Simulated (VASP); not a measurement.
# BP (I-4m2) in VASP: dielectric tensor with r2SCAN

Aim: the dielectric tensor of BP with r2SCAN.

All numbers are computed with VASP 6.6.1; they aren't measurements. Logs are shortened: lines on timing, memory, paths and dates and some standing lists are left out, and cuts for length are marked.

## 1. The cell of the first run

It takes space group I-4m2 (No. 119, tetragonal). The conventional cell has a = 3.208 Å, b = 3.208 Å, c = 4.355 Å, α = 90.00°, β = 90.00°, γ = 90.00°. Within 2.6 Å of B (site symmetry -4m2) lie 4 P at 1.94 Å. P (site symmetry -4m2) has 4 B at 1.94 Å within 2.6 Å.

## 2. Dielectric tensor, r2SCAN (uniaxial z strain -4.0%)

INCAR

```
SYSTEM = BP
PREC = Accurate
ENCUT = 520
EDIFF = 1E-8
ISMEAR = 0
SIGMA = 0.01
LREAL = .False.
LASPH = .True.
NELM = 60
ALGO = Normal
ISIF = 2
LWAVE = .False.
LCHARG = .False.
METAGGA = R2SCAN
LMIXTAU = .True.
LCALCEPS = .True.
```

KPOINTS

```
Automatic mesh
0
Gamma
  8 8 8
  0 0 0
```

POSCAR

```
BP
1.0
    0.0000000000      2.2683156689      2.1775830422
    2.2683156689      0.0000000000      2.1775830422
    2.2683156689      2.2683156689      0.0000000000
B P
1 1
Direct
    0.0000000000      0.0000000000      0.0000000000
    0.2500000000      0.2500000000      0.2500000000
```

Potentials or basis: VASP PAW PBE potentials, release 64 (B, P).

Command:

```bash
> cat potpaw_PBE.64/B/POTCAR potpaw_PBE.64/P/POTCAR > POTCAR
> mpirun -np 1 vasp_std > vasp.out
```

OUTCAR:

```text
SYSTEM = BP
   PREC = Accurate
   ENCUT = 520
   EDIFF = 1E-8
   ISMEAR = 0
   LREAL = .False.
   LASPH = .True.
   NELM = 60
   ISIF = 2
   METAGGA = R2SCAN

 ion  position               nearest neighbor table
   1  0.000  0.000  0.000-   2 1.94   2 1.94   2 1.94   2 1.94
   2  0.250  0.250  0.250-   1 1.94   1 1.94   1 1.94   1 1.94

  LATTYP: Found a body centered tetragonal cell.
 ALAT       =     3.2078827827
 C/A-ratio  =     1.3576450199

  Lattice vectors:

 A1 = (   0.0000000000,  -2.2683156689,  -2.1775830422)
 A2 = (   0.0000000000,   2.2683156689,  -2.1775830422)
 A3 = (   2.2683156689,   0.0000000000,   2.1775830422)

Analysis of symmetry for initial positions (statically):
=====================================================================
 Subroutine PRICEL returns:
 Original cell was already a primitive cell.

 Routine SETGRP: Setting up the symmetry group for a
 body centered tetragonal supercell.

 Subroutine GETGRP returns: Found  8 space group operations
 (whereof  8 operations were pure point group operations)
 out of a pool of 16 trial point group operations.

The static configuration has the point symmetry D_2d.

Analysis of symmetry for dynamics (positions and initial velocities):
=====================================================================
 Subroutine PRICEL returns:
 Original cell was already a primitive cell.

 Routine SETGRP: Setting up the symmetry group for a
 body centered tetragonal supercell.

 Subroutine GETGRP returns: Found  8 space group operations
 (whereof  8 operations were pure point group operations)
 out of a pool of 16 trial point group operations.

The dynamic configuration has the point symmetry D_2d.

 Subroutine INISYM returns: Found  8 space group operations
 (whereof  8 operations are pure point group operations),
 and found     1 'primitive' translations

----------------------------------------------------------------------------------------

                                     Primitive cell

  volume of cell :      22.4084

  direct lattice vectors                    reciprocal lattice vectors
     0.000000000  2.268315669  2.177583042    -0.220427874  0.220427874  0.229612369
     2.268315669  0.000000000  2.177583042     0.220427874 -0.220427874  0.229612369
     2.268315669  2.268315669  0.000000000     0.220427874  0.220427874 -0.229612369

  length of vectors
     3.144379729  3.144379729  3.207882783     0.387167580  0.387167580  0.387167580

  position of ions in fractional coordinates (direct lattice)
     0.000000000  0.000000000  0.000000000
     0.250000000  0.250000000  0.250000000

  ion indices of the primitive-cell ions
   primitive index   ion index
                 1           1
                 2           2

----------------------------------------------------------------------------------------

 KPOINTS: Automatic mesh

Automatic generation of k-mesh.
 Grid dimensions read from file:
 generate k-points for:    8    8    8

 Generating k-lattice:

  Cartesian coordinates                     Fractional coordinates (reciprocal lattice)
    -0.027553484  0.027553484  0.028701546     0.125000000  0.000000000  0.000000000
     0.027553484 -0.027553484  0.028701546     0.000000000  0.125000000  0.000000000
     0.027553484  0.027553484 -0.028701546     0.000000000  0.000000000  0.125000000

  Length of vectors
     0.048395947  0.048395947  0.048395947

  Shift w.r.t. Gamma in fractional coordinates (k-lattice)
     0.000000000  0.000000000  0.000000000

 Subroutine IBZKPT returns following result:
 ===========================================

 Found     59 irreducible k-points:

 Following reciprocal coordinates:
            Coordinates               Weight
  0.000000  0.000000  0.000000      1.000000
  0.125000 -0.000000  0.000000      8.000000
  0.250000 -0.000000  0.000000      8.000000
  0.375000 -0.000000  0.000000      8.000000
  0.500000 -0.000000  0.000000      4.000000
  0.125000  0.125000  0.000000      2.000000
[... 16 lines left out ...]
  0.250000 -0.000000  0.125000     16.000000
  0.375000 -0.000000  0.125000     16.000000
 [... further k-points ...]
   k-points           NKPTS =     59   k-points in BZ     NKDIM =     59   number of bands    NBANDS=      8
   number of dos      NEDOS =    301   number of ions     NIONS =      2
   total plane-waves  NPLWV =  13824
   dimension x,y,z NGX =    24 NGY =   24 NGZ =   24
   dimension x,y,z NGXF=    48 NGYF=   48 NGZF=   48
   ions per type =               1   1
   NGX,Y,Z   is equivalent  to a cutoff of  12.69, 12.69, 12.44 a.u.
   NGXF,Y,Z  is equivalent  to a cutoff of  25.38, 25.38, 24.88 a.u.
 SYSTEM =  BP
   PREC   = accura    normal or accurate (medium, high low for compatibility)
   ISTART =      0    job   : 0-new  1-cont  2-samecut
   ICHARG =      2    charge: 1-file 2-atom 10-const
   ISPIN  =      1    spin polarized calculation?
   LNONCOLLINEAR =      F non collinear calculations
   LSORBIT =      F    spin-orbit coupling
   LASPH  =      T    aspherical Exc in radial PAW
   ENCUT  =  520.0 eV  38.22 Ry    6.18 a.u.   5.85  5.85  5.96*2*pi/ulx,y,z
   NELM   =     60;   NELMIN=  2; NELMDL= -5     # of ELM steps
   EDIFF  = 0.1E-07   stopping-criterion for ELM
   LREAL  =      F    real-space projection
   EDIFFG = 0.1E-06   stopping-criterion for IOM
   NSW    =      0    number of steps for IOM
   IBRION =     -1    ionic relax: 0-MD 1-quasi-New 2-CG
   NFREE  =      0    steps in history (QN), initial steepest desc. (CG)
   ISIF   =      2    stress and relaxation
   ISYM   =      2    0-nonsym 1-usesym 2-fastsym
   POTIM  = 0.5000    time-step for ionic-motion
   TEBEG  =    0.0;   TEEND  =   0.0 temperature during run
   PSTRESS=    0.0 pullay stress
   NELECT =       8.0000    total number of electrons
   NUPDOWN=      -1.0000    fix difference up-down
   EMIN   =  10.00;   EMAX   =-10.00  energy-range for DOS
   EFERMI =   0.00;   METHOD = LEGACY
   ISMEAR =     0;   SIGMA  =   0.01  broadening in eV -4-tet -1-fermi 0-gaus
   EFERMI_NEDOS =   21; number of points for ismear=-14 and -15
   IALGO  =     38    algorithm
   IMIX   =      4    mixing-type and parameters
     AMIX     =   0.40;   BMIX     =  1.00
     AMIX_MAG =   1.60;   BMIX_MAG =  1.00
  volume/ion in A,a.u.               =      11.20        75.61
  Fermi-wavevector in a.u.,A,eV,Ry     =   1.161362  2.194656 18.351015  1.348762
  Thomas-Fermi vector in A             =   2.297935
   LORBIT       =      0    0 simple, 1 ext, 2 COOP (PROOUT), +10 PAW based schemes
   METAGGA = R2SCAN    functional components
   LHFCALC =     F    Hartree Fock is set to
   AEXX    =    0.0000 exact exchange contribution
   IVDW    =     0    specifies the selected vdW correction
   LEPSILON=     F    determine dielectric tensor
   LRPA    =     F    only Hartree local field effects (RPA)
   LRPA       =     F
 non-spin polarized calculation
 Gauss-broadening in eV      SIGMA  =   0.01
  energy-cutoff  :      520.00
  volume of cell :       22.41
 maximum number of plane-waves:       620
   NGX = 11   NGY = 11   NGZ = 11

 number of electron       8.0000000 magnetization

 Free energy of the ion-electron system (eV)
  ---------------------------------------------------
  ext. energy  EPLUGINS =         0.00000000
  ---------------------------------------------------
  free energy    TOTEN  =       -17.26859226 eV

  energy without entropy =      -17.26859226  energy(sigma->0) =      -17.26859226

 E-fermi :   8.2139     XC(G=0): -11.6921

 val. band max:        8.1742743777   @ k =   0.0000   0.0000   0.0000
 cond. band min:   10000.0000000000   @ k =   0.0000   0.0000   0.0000
 fundamental gap:   9991.8257256223
 Fermi energy:         8.2138947823

 k-point     1 :       0.0000    0.0000    0.0000
  band No.  band energies     occupation
      1      -8.7539      2.00000
      2       7.7597      2.00000
      3       7.7602      2.00000
      4       8.1743      2.00000
      5   10000.0000      0.00000
      6   10000.0000      0.00000
      7   10000.0000      0.00000
      8   10000.0000      0.00000

 k-point     2 :       0.1250   -0.0000    0.0000
  band No.  band energies     occupation
      1      -8.4481      2.00000
      2       5.8912      2.00000
      3       7.2670      2.00000
      4       7.6030      2.00000
      5   10000.0000      0.00000
      6   10000.0000      0.00000
      7   10000.0000      0.00000
      8   10000.0000      0.00000

 k-point     3 :       0.2500   -0.0000    0.0000
  band No.  band energies     occupation
      1      -7.5494      2.00000
      2       2.6681      2.00000
      3       6.4624      2.00000
      4       6.8936      2.00000
      5   10000.0000      0.00000
      6   10000.0000      0.00000
      7   10000.0000      0.00000
      8   10000.0000      0.00000

 k-point     4 :       0.3750   -0.0000    0.0000
  band No.  band energies     occupation
      1      -6.1650      2.00000
      2      -0.2943      2.00000
      3       5.8969      2.00000
      4       6.4180      2.00000
      5   10000.0000      0.00000
      6   10000.0000      0.00000
      7   10000.0000      0.00000
      8   10000.0000      0.00000

 k-point     5 :       0.5000   -0.0000    0.0000
  band No.  band energies     occupation
      1      -5.0908      2.00000
      2      -1.9145      2.00000
      3       5.7014      2.00000
      4       6.2577      2.00000
      5   10000.0000      0.00000
      6   10000.0000      0.00000
      7   10000.0000      0.00000
      8   10000.0000      0.00000
[... 177 lines left out ...]
 k-point    22 :       0.1250    0.0000    0.1250
  band No.  band energies     occupation
      1      -8.3567      2.00000
      2       6.5242      2.00000
      3       6.5596      2.00000
      4       6.8264      2.00000
      5   10000.0000      0.00000
      6   10000.0000      0.00000
      7   10000.0000      0.00000
      8   10000.0000      0.00000

 k-point    23 :       0.2500   -0.0000    0.1250
  band No.  band energies     occupation
      1      -7.6638      2.00000
      2       3.8289      2.00000
      3       5.8601      2.00000
      4       6.2168      2.00000
      5   10000.0000      0.00000
      6   10000.0000      0.00000
      7   10000.0000      0.00000
      8   10000.0000      0.00000

 k-point    24 :       0.3750   -0.0000    0.1250
  band No.  band energies     occupation
      1      -6.4301      2.00000
      2       0.8288      2.00000
      3       5.1875      2.00000
      4       5.5834      2.00000
      5   10000.0000      0.00000
      6   10000.0000      0.00000
      7   10000.0000      0.00000
      8   10000.0000      0.00000

 [... further k-points ...]

------------------------ aborting loop because EDIFF is reached ----------------------------------------

            Ionic dipole moment: p[ion]=(     5.67079     5.67079     5.44396 ) |e| Angst

 Total electronic dipole moment: p[elc]=(     0.00087     0.00087     0.00986 ) |e| Angst

 MACROSCOPIC STATIC DIELECTRIC TENSOR (including local field effects)
 ------------------------------------------------------
           8.839186     0.000000     0.000000
           0.000000     8.839186     0.000000
           0.000000     0.000000     8.290120
 ------------------------------------------------------

 PIEZOELECTRIC TENSOR (including local field effects) (e Angst)
          XX          YY          ZZ          XY          YZ          ZX
  --------------------------------------------------------------------------------
  x     0.00000     0.00000    -0.00000    -0.00000     0.16453     0.00000
  y     0.00000     0.00000    -0.00000     0.00000     0.00000     0.16453
  z     0.00000     0.00000     0.00000     0.22147     0.00000     0.00000

 PIEZOELECTRIC TENSOR (including local field effects) (C/m^2)
          XX          YY          ZZ          XY          YZ          ZX
  --------------------------------------------------------------------------------
  x     0.00000     0.00000    -0.00000    -0.00000     0.11764     0.00000
  y     0.00000     0.00000    -0.00000     0.00000     0.00000     0.11764
  z     0.00000     0.00000     0.00000     0.15835     0.00000     0.00000

 BORN EFFECTIVE CHARGES (including local field effects) (in |e|, cummulative output)
 ---------------------------------------------------------------------------------
 ion    1
    1    -0.56264     0.00000    -0.00000
    2     0.00000    -0.56264    -0.00000
    3     0.00000     0.00000    -0.59953
 ion    2
    1     0.56264    -0.00000     0.00000
    2     0.00000     0.56264     0.00000
    3     0.00000     0.00000     0.59953

  FORCE on cell =-STRESS in cart. coord.  units (eV):
  Direction    XX          YY          ZZ          XY          YZ          ZX
  --------------------------------------------------------------------------------------
  -------------------------------------------------------------------------------------
  Total        0.4260060      0.4260060      2.0372460      0.0000000      0.0000000     -0.0000000
  in kB       30.4589289     30.4589289    145.6606845      0.0000000      0.0000000     -0.0000000
  external PRESSURE =      68.8595141 kB  Pullay stress =       0.0000000 kB

 VOLUME and BASIS-vectors are now :
 -----------------------------------------------------------------------------
  energy-cutoff  :      520.00
  volume of cell :       22.41
      direct lattice vectors                 reciprocal lattice vectors
     0.000000000  2.268315669  2.177583042    -0.220427874  0.220427874  0.229612369
     2.268315669  0.000000000  2.177583042     0.220427874 -0.220427874  0.229612369
     2.268315669  2.268315669  0.000000000     0.220427874  0.220427874 -0.229612369

 POSITION                                       TOTAL-FORCE (eV/Angst)
 -----------------------------------------------------------------------------------
      0.00000      0.00000      0.00000         0.000000      0.000000      0.000000
      1.13416      1.13416      1.08879        -0.000000     -0.000000      0.000000
 -----------------------------------------------------------------------------------
    total drift:                                0.000000      0.000000     -0.000000

  FREE ENERGIE OF THE ION-ELECTRON SYSTEM (eV)
  ---------------------------------------------------
  free  energy   TOTEN  =       -17.2685922634 eV

  energy  without entropy=      -17.2685922634  energy(sigma->0) =      -17.26859226
```

Run time: 12 min. Hardware: 1 thread of Intel Xeon Platinum 8488C (Sapphire Rapids), shared host; peak memory 0.31 GiB.

What came out:

```
Band gap on the k mesh                  : 0.77 eV (least direct gap 3.27 eV)
Electronic dielectric tensor (diagonal) : 8.84, 8.84, 8.29
Born charges (mean of the diagonal)     : B -0.57; P +0.57 e
```

Electronic dielectric tensor:
```
8.84 0.00 0.00
0.00 8.84 0.00
0.00 0.00 8.29
```

Born effective charge tensors (e):
atom 1, B
```
-0.56  0.00  0.00
 0.00 -0.56  0.00
 0.00  0.00 -0.60
```
atom 2, P
```
0.56 0.00 0.00
0.00 0.56 0.00
0.00 0.00 0.60
```

Dipole moments of the cell (e·Å, modulo the quantum; the electronic one includes what the last applied field induces): ionic 5.671, 5.671, 5.444; electronic 0.001, 0.001, 0.010

Caveat: the cell differs from its parent crystal (uniaxial z strain -4.0%); semilocal functionals underestimate gaps, and a narrow one can read as zero; the PAW data sets were made with another functional, which shifts forces and pressure a little. A k mesh can miss the band edges.

Where the log of VASP gives a gap of about 10000 eV, its empty bands hold a placeholder energy. The results here don't use that gap.

Checking the settings:

There is a warning in the output of the VASP run above:

```
One or more components of EFIELD_PEAD are too large for comfort. In
all probability, you are too near to the onset of Zener tunneling.
Possible SOLUTIONS:
) Choose a smaller electric field.
) Use a less dense grid of k-points.
```

The finite field is too strong for this gap and k mesh. Near the onset of Zener tunnelling the polarised state is no longer stable, and the response needn't be linear. A weaker field also needs a tight EDIFF, as the signal shrinks with it.

So the calculation was run again with this line in the INCAR, and nothing else changed:

```
EFIELD_PEAD = 0.002 0.002 0.002
```

The warning no longer appears.

|  | first run | second run |
| --- | --- | --- |
| electronic dielectric constant, mean of the diagonal | 8.66 | 8.61 |

Here the values hardly move, which could only be known by checking.

Both runs used VASP 6.6.1, the later one in a build with local bug fixes. The second took 8.2 min on one core of an Intel Xeon 6975P-C, on a shared host.
